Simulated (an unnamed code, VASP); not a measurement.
# W2N: VASP beside the unnamed code

Aim: how closely do two programs agree when they are given the same cell, functional and k mesh? The cell is taken from a series of runs on this material, whose earlier steps may have relaxed, scaled, displaced or heated it; both programs get it as it stands.

Method: plane waves, with VASP 6.6.1 beside it; PBE, in the unnamed code.

## Step 1: The structure

The cell holds 3 atoms: 1 N and 2 W. Its edges and angles: a = 2.780 Å, b = 2.780 Å, c = 29.624 Å, α = 90.0°, β = 90.0°, γ = 120.0°. Vacuum lies along c.

## Step 2: VASP: zone-centre phonons, PBE

Second derivatives magnify differences that forces hide, and they need a tight electronic threshold.

Lines of VASP's logs that name or quote its potential files are left out.

INCAR

```
SYSTEM = W2N
PREC = Accurate
ENCUT = 600
EDIFF = 1E-08
NELM = 120
ISMEAR = 1
SIGMA = 0.2
LREAL = .FALSE.
ALGO = Normal
GGA = PE
NBANDS = 14
LASPH = .TRUE.
LORBIT = 11
LWAVE = .FALSE.
LCHARG = .FALSE.
ISIF = 2
LDIPOL = .TRUE.
IDIPOL = 3
DIPOL = 0.5 0.5 0.338
LVHAR = .TRUE.
IBRION = 8
GGA_COMPAT = .FALSE.
NELMDL = -8
KPAR = 2
```

POSCAR

```
W2N
1.0
    2.7796736243      0.0000000000      0.0000000000
   -1.3898368121      2.4072679729      0.0000000000
    0.0000000000      0.0000000000     29.6237063742
N W
1 2
Direct
    0.0000000000      0.0000000000      0.3375674831
    0.3333333333      0.6666666667      0.3866995686
    0.6666666667      0.3333333333      0.2884353976
```

KPOINTS

```
Automatic mesh
0
Gamma
18 18 1
0 0 0
```

The projector-augmented-wave data sets are N and W (PBE family, release 64).

Run with:

```
> mpirun -np 2 vasp_std
```

Numbers of over 12 decimals in the logs are rounded to 6 here.

The program printed:

```text
[banner, memory and clock lines left out]
running    2 mpi-ranks, on    1 nodes
 distrk:  each k-point on    1 cores,    2 groups
 distr:  one band on    1 cores,    1 groups

 POSCAR found type information on POSCAR N W
 POSCAR found :  2 types and       3 ions
 LDA part: xc-table for (Slater+PW92), standard interpolation
 POSCAR, INCAR and KPOINTS ok, starting setup
 FFT: planning ... GRIDC
 FFT: planning ... GRID_SOFT
 FFT: planning ... GRID
 WAVECAR not read
 entering main loop
       N       E                     dE             d eps       ncg     rms          rms(c)
DAV:   1     0.125389036054E+03    0.12539E+03   -0.59303E+03  1036   0.954E+02
DAV:   2    -0.183438611837E+02   -0.14373E+03   -0.13613E+03  1842   0.198E+02
DAV:   3    -0.345459600894E+02   -0.16202E+02   -0.15803E+02  1474   0.810E+01
DAV:   4    -0.350927311654E+02   -0.54677E+00   -0.53605E+00  1482   0.171E+01
DAV:   5    -0.351113925702E+02   -0.18661E-01   -0.18572E-01  1494   0.246E+00
DAV:   6    -0.351121218569E+02   -0.72929E-03   -0.72896E-03  1576   0.418E-01
DAV:   7    -0.351121312158E+02   -0.93589E-05   -0.93573E-05  1512   0.446E-02
DAV:   8    -0.351121314858E+02   -0.27005E-06   -0.26993E-06  1576   0.549E-03    0.326E+01
DAV:   9    -0.319884374177E+02    0.31237E+01   -0.14607E+01  1558   0.276E+01    0.128E+01
DAV:  10    -0.316182675817E+02    0.37017E+00   -0.24531E+00  1440   0.129E+01    0.752E+00
DAV:  11    -0.315106034933E+02    0.10766E+00   -0.52539E-01  1478   0.599E+00    0.107E+00
DAV:  12    -0.315015389316E+02    0.90646E-02   -0.44549E-02  1334   0.167E+00    0.636E-01
DAV:  13    -0.315008549846E+02    0.68395E-03   -0.39212E-03  1412   0.457E-01    0.802E-02
DAV:  14    -0.315007115433E+02    0.14344E-03   -0.30360E-04  1404   0.145E-01    0.427E-02
[...]
DAV:  22    -0.315008016223E+02   -0.51412E-05   -0.21587E-07  1180   0.134E-03    0.181E-04
DAV:  23    -0.315008048098E+02   -0.31874E-05   -0.80094E-08  1052   0.595E-04    0.149E-04
DAV:  24    -0.315008063212E+02   -0.15114E-05   -0.46833E-08  1046   0.458E-04    0.136E-04
DAV:  25    -0.315008068118E+02   -0.49058E-06   -0.90144E-09   924   0.252E-04    0.524E-05
DAV:  26    -0.315008069170E+02   -0.10519E-06   -0.14206E-09   824   0.121E-04    0.679E-05
DAV:  27    -0.315008069332E+02   -0.16188E-07   -0.15685E-10   602   0.547E-05    0.890E-06
DAV:  28    -0.315008069536E+02   -0.20442E-07   -0.25020E-10   680   0.547E-05    0.939E-06
DAV:  29    -0.315008069563E+02   -0.26307E-08   -0.15823E-11   572   0.261E-05
   1 F= -.31500807E+02 E0= -.31501197E+02  d E =0.117000E-02
 Linear response reoptimize wavefunctions to high precision
DAV:   1    -0.315008069578E+02   -0.15812E-08    0.15306E-11   764   0.148E-05
DAV:   2    -0.315008069578E+02   -0.36380E-11    0.24536E-11   572   0.572E-06
 Linear response DOF=           4
 Linear response progress:
  Degree of freedom:   1/  4
       N       E                     dE             d eps       ncg     rms          rms(c)
RMM:   1    -0.224381241733E+00   -0.22438E+00    0.19151E-01  5722   0.316E+00
RMM:   2    -0.224848833366E+00   -0.46759E-03   -0.98131E-03  4121   0.682E-01    0.246E-01
RMM:   3    -0.226002406634E+00   -0.11536E-02   -0.12484E-03  4237   0.203E-01    0.135E-01
RMM:   4    -0.227644554333E+00   -0.16421E-02   -0.54408E-04  3903   0.151E-01    0.265E-02
RMM:   5    -0.227601602921E+00    0.42951E-04   -0.39543E-05  4614   0.405E-02    0.428E-03
RMM:   6    -0.227546562218E+00    0.55041E-04   -0.25266E-06  4548   0.862E-03    0.935E-04
RMM:   7    -0.227536221192E+00    0.10341E-04   -0.18787E-07  4761   0.183E-03    0.378E-04
RMM:   8    -0.227535744924E+00    0.47627E-06    0.52810E-08  4812   0.511E-04    0.986E-05
RMM:   9    -0.227536040764E+00   -0.29584E-06   -0.62496E-07  4897   0.175E-04    0.345E-05
RMM:  10    -0.227535946545E+00    0.94219E-07   -0.14439E-07  4954   0.727E-05    0.113E-05
RMM:  11    -0.227535899640E+00    0.46905E-07   -0.49480E-08  4734   0.428E-05    0.446E-06
RMM:  12    -0.227535961598E+00   -0.61958E-07    0.33666E-09  4749   0.308E-05    0.951E-07
RMM:  13    -0.227535965457E+00   -0.38586E-08    0.20412E-08  4760   0.243E-05    0.459E-07
 first order change of Fermi-energy   0.28174E-02
 force on displaced ion       1 direction 1 :  -5.038   0.000   0.000
 Linear response progress:
  Degree of freedom:   2/  4
       N       E                     dE             d eps       ncg     rms          rms(c)
RMM:   1    -0.288317370756E+00   -0.28832E+00    0.15518E-01  2667   0.361E+00
RMM:   2    -0.294228470317E+00   -0.59111E-02   -0.13426E-02  1639   0.927E-01    0.923E-01
RMM:   3    -0.557971463135E+00   -0.26374E+00   -0.23186E-01  2232   0.190E+00    0.237E+00
RMM:   4    -0.270560620217E+00    0.28741E+00   -0.13712E-01  2121   0.156E+00    0.387E-01
RMM:   5    -0.271138174387E+00   -0.57755E-03   -0.31008E-03  1708   0.303E-01    0.134E-01
RMM:   6    -0.271069211741E+00    0.68963E-04   -0.31276E-04  1637   0.954E-02    0.180E-02
RMM:   7    -0.270933954163E+00    0.13526E-03   -0.26991E-05  1830   0.216E-02    0.863E-03
RMM:   8    -0.270908962002E+00    0.24992E-04   -0.18199E-06  1784   0.892E-03    0.366E-03
RMM:   9    -0.270928399877E+00   -0.19438E-04   -0.33311E-06  1899   0.377E-03    0.151E-03
RMM:  10    -0.270953035686E+00   -0.24636E-04   -0.15312E-06  1754   0.372E-03    0.745E-04
RMM:  11    -0.270961578240E+00   -0.85426E-05   -0.22826E-06  1893   0.210E-03    0.512E-04
RMM:  12    -0.270963136064E+00   -0.15578E-05   -0.16192E-06  1911   0.168E-03    0.244E-04
RMM:  13    -0.270960192828E+00    0.29432E-05   -0.11699E-06  1914   0.107E-03    0.245E-04
RMM:  14    -0.270958436907E+00    0.17559E-05   -0.50051E-07  1884   0.533E-04    0.796E-05
RMM:  15    -0.270956771691E+00    0.16652E-05    0.63386E-08  1874   0.395E-04    0.380E-05
RMM:  16    -0.270955850154E+00    0.92154E-06   -0.14695E-07  1868   0.192E-04    0.242E-05
RMM:  17    -0.270955479632E+00    0.37052E-06    0.17458E-07  1828   0.117E-04    0.597E-06
RMM:  18    -0.270955507581E+00   -0.27949E-07    0.10399E-08  1893   0.590E-05    0.861E-06
RMM:  19    -0.270955577819E+00   -0.70238E-07    0.22607E-08  1800   0.408E-05    0.855E-06
RMM:  20    -0.270955709611E+00   -0.13179E-06    0.16744E-08  1736   0.258E-05    0.474E-06
RMM:  21    -0.270955889151E+00   -0.17954E-06    0.27828E-08  1737   0.218E-05    0.377E-06
RMM:  22    -0.270955979323E+00   -0.90172E-07    0.16769E-08  1749   0.181E-05    0.912E-07
RMM:  23    -0.270955995349E+00   -0.16026E-07    0.18139E-08  1756   0.134E-05    0.678E-07
RMM:  24    -0.270956000101E+00   -0.47523E-08    0.20050E-08  1533   0.136E-05    0.155E-07
 first order change of Fermi-energy   0.18151E-02
 force on displaced ion       1 direction 3 :  -0.000  -0.000 -13.863
 Linear response progress:
  Degree of freedom:   3/  4
       N       E                     dE             d eps       ncg     rms          rms(c)
RMM:   1    -0.109735067960E+00   -0.10974E+00   -0.98222E-02  7654   0.202E+00
RMM:   2    -0.107013632770E+00    0.27214E-02   -0.40568E-03  7054   0.419E-01    0.196E-01
RMM:   3    -0.105920849406E+00    0.10928E-02   -0.60145E-04  7502   0.133E-01    0.116E-01
RMM:   4    -0.105299461806E+00    0.62139E-03   -0.64566E-04  7404   0.153E-01    0.191E-02
RMM:   5    -0.105311713024E+00   -0.12251E-04   -0.33435E-05  8396   0.212E-02    0.435E-03
RMM:   6    -0.105312976535E+00   -0.12635E-05   -0.30166E-06  8295   0.740E-03    0.550E-03
RMM:   7    -0.105311698178E+00    0.12784E-05   -0.62354E-07  7930   0.394E-03    0.877E-04
RMM:   8    -0.105310624590E+00    0.10736E-05   -0.11620E-07  8716   0.131E-03    0.213E-04
RMM:   9    -0.105310247458E+00    0.37713E-06    0.21289E-07  8921   0.338E-04    0.872E-05
RMM:  10    -0.105310101951E+00    0.14551E-06    0.59620E-08  8652   0.135E-04    0.250E-05
RMM:  11    -0.105310095325E+00    0.66266E-08   -0.11699E-09  9166   0.513E-05    0.668E-06
 first order change of Fermi-energy   0.17417E-03
 force on displaced ion       2 direction 1 :  -4.000   0.001   0.001
 Linear response progress:
  Degree of freedom:   4/  4
       N       E                     dE             d eps       ncg     rms          rms(c)
RMM:   1    -0.188970440515E+00   -0.18897E+00    0.20584E-03  2756   0.289E+00
RMM:   2    -0.183382372381E+00    0.55881E-02   -0.13309E-02  1667   0.106E+00    0.884E-01
RMM:   3    -0.555772197751E+00   -0.37239E+00   -0.31905E-01  2286   0.227E+00    0.292E+00
RMM:   4    -0.149574532662E+00    0.40620E+00   -0.15896E-01  2052   0.169E+00    0.319E-01
RMM:   5    -0.149132965742E+00    0.44157E-03   -0.38325E-03  1831   0.314E-01    0.774E-02
RMM:   6    -0.149357946691E+00   -0.22498E-03   -0.17890E-04  1807   0.712E-02    0.275E-02
RMM:   7    -0.149454805392E+00   -0.96859E-04   -0.19802E-05  1827   0.263E-02    0.130E-02
RMM:   8    -0.149508970254E+00   -0.54165E-04   -0.65108E-06  1914   0.105E-02    0.477E-03
RMM:   9    -0.149548875390E+00   -0.39905E-04   -0.30626E-06  1925   0.486E-03    0.257E-03
RMM:  10    -0.149600211874E+00   -0.51336E-04   -0.49061E-06  1848   0.449E-03    0.967E-04
RMM:  11    -0.149609263920E+00   -0.90520E-05   -0.16657E-06  1920   0.235E-03    0.495E-04
RMM:  12    -0.149624061939E+00   -0.14798E-04    0.87979E-07  1864   0.215E-03    0.261E-04
RMM:  13    -0.149622534990E+00    0.15269E-05   -0.42523E-07  1914   0.112E-03    0.157E-04
RMM:  14    -0.149619755131E+00    0.27799E-05    0.96258E-07  1891   0.914E-04    0.730E-05
[...]
RMM:  18    -0.149616616115E+00    0.60922E-07    0.58909E-08  1840   0.866E-05    0.955E-06
RMM:  19    -0.149616649345E+00   -0.33230E-07    0.24765E-08  1871   0.556E-05    0.804E-06
RMM:  20    -0.149616761632E+00   -0.11229E-06    0.31535E-08  1855   0.316E-05    0.609E-06
RMM:  21    -0.149616956384E+00   -0.19475E-06    0.42580E-09  1685   0.271E-05    0.427E-06
RMM:  22    -0.149617182238E+00   -0.22585E-06    0.22945E-09  1761   0.264E-05    0.206E-06
RMM:  23    -0.149617248125E+00   -0.65887E-07    0.51075E-09  1761   0.195E-05    0.670E-07
RMM:  24    -0.149617282115E+00   -0.33990E-07    0.43843E-09  1610   0.181E-05    0.247E-07
RMM:  25    -0.149617277422E+00    0.46926E-08    0.21184E-09  1056   0.167E-05    0.104E-07
 first order change of Fermi-energy  -0.39758E+00
 force on displaced ion       2 direction 3 :   0.000   0.000 -13.866
 Linear response finished
```

From OUTCAR (step 2):

```text
ion  position               nearest neighbor table
   1  0.000  0.000  0.338-   2 2.17   3 2.17   2 2.17   3 2.17   2 2.17   3 2.17
   2  0.333  0.667  0.387-   1 2.17   1 2.17   1 2.17   3 3.32   3 3.32   3 3.32
   3  0.667  0.333  0.288-   1 2.17   1 2.17   1 2.17   2 3.32   2 3.32   2 3.32

  LATTYP: Found a hexagonal cell.
 ALAT       =     2.7796736243
 C/A-ratio  =    10.6572606637

 Subroutine GETGRP returns: Found 12 space group operations
 (whereof  6 operations were pure point group operations)

The static configuration has the point symmetry C_3v.
 The point group associated with its full space group is D_3d.

 Found     37 irreducible k-points:

   k-points           NKPTS =     37   k-points in BZ     NKDIM =     37   number of bands    NBANDS=     14

   dimension x,y,z NGX =    24 NGY =   24 NGZ =  240
   dimension x,y,z NGXF=    48 NGYF=   48 NGZF=  480

   ENCUT  =  600.0 eV  44.10 Ry    6.64 a.u.   5.55  5.55 59.17*2*pi/ulx,y,z

   NELECT =      17.0000    total number of electrons

 k-points in reciprocal lattice and weights: Automatic mesh
   0.00000000  0.00000000  0.00000000       0.003
   0.05555556 -0.00000000  0.00000000       0.019
   0.11111111 -0.00000000  0.00000000       0.019
   0.16666667 -0.00000000  0.00000000       0.019
   0.22222222 -0.00000000  0.00000000       0.019
   0.27777778  0.00000000  0.00000000       0.019
   0.33333333  0.00000000  0.00000000       0.019
   0.38888889  0.00000000  0.00000000       0.019
   0.44444444 -0.00000000  0.00000000       0.019
[...]
0.33333333  0.27777778  0.00000000       0.037
   0.33333333  0.33333333  0.00000000       0.006

 dipolmoment           0.000000      0.000000     -0.000000 electrons x Angstroem

 average (electrostatic) potential at core
       1 -73.2989       2 -48.9673       3 -48.9673

  Total       -0.5734154     -0.5734154     -0.0765808     -0.0000000      0.0000000     -0.0000000
  in kB       -4.6347074     -4.6347074     -0.6189750     -0.0000000      0.0000000     -0.0000000
  external PRESSURE =      -3.2961299 kB  Pullay stress =       0.0000000 kB

  energy-cutoff  :      600.00
  volume of cell :      198.22
      direct lattice vectors                 reciprocal lattice vectors
     2.779673624  0.000000000  0.000000000     0.359754466  0.207704338  0.000000000
    -1.389836812  2.407267973  0.000000000     0.000000000  0.415408675  0.000000000
     0.000000000  0.000000000 29.623706374     0.000000000  0.000000000  0.033756748

 POSITION                                       TOTAL-FORCE (eV/Angst)
 -----------------------------------------------------------------------------------
      0.00000      0.00000     10.00000         0.000000      0.000000      0.000000
     -0.00000      1.60485     11.45547         0.000000      0.000000     -0.014226
      1.38984      0.80242      8.54453        -0.000000     -0.000000      0.014226
 -----------------------------------------------------------------------------------
    total drift:                               -0.000000     -0.000000     -0.000002

 Eigenvectors and eigenvalues of the dynamical matrix
 ----------------------------------------------------

   1 f  =   16.132104 THz   101.360998 2PiTHz  538.109063 cm-1    66.716991 meV
             X         Y         Z           dx          dy          dz
      0.000000  0.000000 10.000000     0.000000   -0.000000    0.964496
     -0.000000  1.604845 11.455474     0.000000   -0.000000   -0.186746
      1.389837  0.802423  8.544526    -0.000000    0.000000   -0.186746

   2 f  =    9.553778 THz    60.028160 2PiTHz  318.679746 cm-1    39.511235 meV
             X         Y         Z           dx          dy          dz
      0.000000  0.000000 10.000000     0.505200    0.841586    0.000000
     -0.000000  1.604845 11.455474    -0.069536   -0.115836   -0.000000
      1.389837  0.802423  8.544526    -0.069536   -0.115836   -0.000000

   3 f  =    9.553778 THz    60.028160 2PiTHz  318.679746 cm-1    39.511235 meV
             X         Y         Z           dx          dy          dz
      0.000000  0.000000 10.000000     0.841586   -0.505200   -0.000000
     -0.000000  1.604845 11.455474    -0.115836    0.069536   -0.000000
      1.389837  0.802423  8.544526    -0.115836    0.069536    0.000000

   4 f  =    4.479319 THz    28.144393 2PiTHz  149.414006 cm-1    18.524967 meV
             X         Y         Z           dx          dy          dz
      0.000000  0.000000 10.000000    -0.000000    0.000000   -0.000000
     -0.000000  1.604845 11.455474     0.000000   -0.000000   -0.707107
      1.389837  0.802423  8.544526    -0.000000    0.000000    0.707107

   5 f  =    2.702260 THz    16.978798 2PiTHz   90.137678 cm-1    11.175643 meV
             X         Y         Z           dx          dy          dz
      0.000000  0.000000 10.000000    -0.000000   -0.000000    0.000000
     -0.000000  1.604845 11.455474     0.363981    0.606232   -0.000000
      1.389837  0.802423  8.544526    -0.363981   -0.606232    0.000000

   6 f  =    2.702260 THz    16.978798 2PiTHz   90.137678 cm-1    11.175643 meV
             X         Y         Z           dx          dy          dz
      0.000000  0.000000 10.000000    -0.000000    0.000000    0.000000
     -0.000000  1.604845 11.455474    -0.606232    0.363981    0.000000
      1.389837  0.802423  8.544526     0.606232   -0.363981    0.000000

   7 f/i=    0.004427 THz     0.027818 2PiTHz    0.147679 cm-1     0.018310 meV
             X         Y         Z           dx          dy          dz
      0.000000  0.000000 10.000000    -0.163445   -0.098956    0.000000
     -0.000000  1.604845 11.455474    -0.593739   -0.359474   -0.000000
      1.389837  0.802423  8.544526    -0.593739   -0.359474   -0.000000

   8 f/i=    0.004427 THz     0.027818 2PiTHz    0.147679 cm-1     0.018310 meV
             X         Y         Z           dx          dy          dz
      0.000000  0.000000 10.000000     0.098956   -0.163445    0.000000
     -0.000000  1.604845 11.455474     0.359474   -0.593739    0.000000
      1.389837  0.802423  8.544526     0.359474   -0.593739    0.000000

   9 f/i=    1.204991 THz     7.571180 2PiTHz   40.194163 cm-1     4.983439 meV
             X         Y         Z           dx          dy          dz
      0.000000  0.000000 10.000000    -0.000000    0.000000    0.264098
     -0.000000  1.604845 11.455474    -0.000000    0.000000    0.682001
      1.389837  0.802423  8.544526    -0.000000    0.000000    0.682001

 ELASTIC MODULI CONTR FROM IONIC RELAXATION (kBar)
 Direction    XX          YY          ZZ          XY          YZ          ZX
 --------------------------------------------------------------------------------
 XX        -271.8443   -250.1235   -368.1829     -0.0000     27.2532      0.0000
 YY        -250.1235   -271.8443   -368.1829     -0.0000    -27.2532     -0.0000
 ZZ        -368.1829   -368.1829   -519.4138     -0.0000      0.0000     -0.0000
 XY          -0.0000     -0.0000     -0.0000    -10.8604     -0.0000     37.6805
 YZ          27.2532    -27.2532      0.0000     -0.0000    -68.3893     -0.0000
 ZX           0.0000     -0.0000     -0.0000     37.6805     -0.0000   -130.7338
 --------------------------------------------------------------------------------

 vacuum level on the upper side and lower side of the slab         2.635         2.635
```

This run has no spin polarisation, so a moment on W, if there is one, isn't seen. Its electron count is odd, so without a moment it is a metal by construction. Energies printed during the response cycles are not total energies of the cell. The data set W keeps the semicore shell frozen, which is cheaper and a little less accurate.

## A fault in the set-up: the dipole correction in a response run

The input of VASP's phonon run in step 2 combines linear response (IBRION = 8) with the dipole correction (LDIPOL). VASP doesn't warn of that, but in this version the combination can spoil the modes that move atoms along the normal. The modes show it: a free slab can be moved in any direction at no cost, so three of them must be zero, yet only two lie within 10 cm⁻¹ of zero.

The rerun leaves the dipole correction out. Changes to INCAR:

```diff
-LDIPOL = .TRUE.
-IDIPOL = 3
-DIPOL = 0.5 0.5 0.338
-LVHAR = .TRUE.
-KPAR = 2
+KPAR = 8
```

KPAR shares the k points among the ranks. Before and after:

| run | LDIPOL |
| --- | --- |
| first run | on |
| rerun | off |
| finite displacements | on |

The modes in cm⁻¹, with imaginary ones negative and each column sorted, so that a row need not be the same vibration throughout:

| no. | first run | rerun | finite displacements |
| --- | --- | --- | --- |
| 1 | -40.2 | -0.1 | -0.1 |
| 2 | -0.1 | -0.1 | -0.1 |
| 3 | -0.1 | -0.1 | -0.1 |
| 4 | 90.1 | 90.1 | 90.1 |
| 5 | 90.1 | 90.1 | 90.1 |
| 6 | 149.4 | 149.4 | 149.4 |
| 7 | 318.7 | 318.7 | 318.7 |
| 8 | 318.7 | 318.7 | 318.7 |
| 9 | 538.1 | 588.9 | 589.4 |

Finite displacements (IBRION = 6) are an independent check, and do work with the dipole correction. Row by row, the rerun and that check differ by at most 0.5 cm⁻¹. The first run was on 2 MPI ranks of AMD EPYC 7R43 (Zen 3), shared host. The new runs used another build of VASP 6.6.1, on 8 MPI ranks of AMD EPYC (Zen 3) in a virtual machine, shared host.

Row by row, the first run and the rerun differ most at no. 1 (-40.2 against -0.1 cm⁻¹) and no. 9 (538.1 against 588.9 cm⁻¹). These values supersede the first ones. Other numbers and conclusions above still rest on the first settings, and may be off too.

(Continued in part 2 of 2.)

[Lines on the potential files, build, host, timing and source positions are cut from VASP's logs without a mark.]

[Logs are printed without paths, hosts, clocks, repeated set-up lines and the standing remarks that a program may print on its own settings, such as how far it seeks lower states.]

[Hosts, paths, dates, database ids (printed as entryN), source tags and the programs' standing remarks are cut or masked in the printed files.]

[VASP runs that did not converge can be left out without a line of their own.]
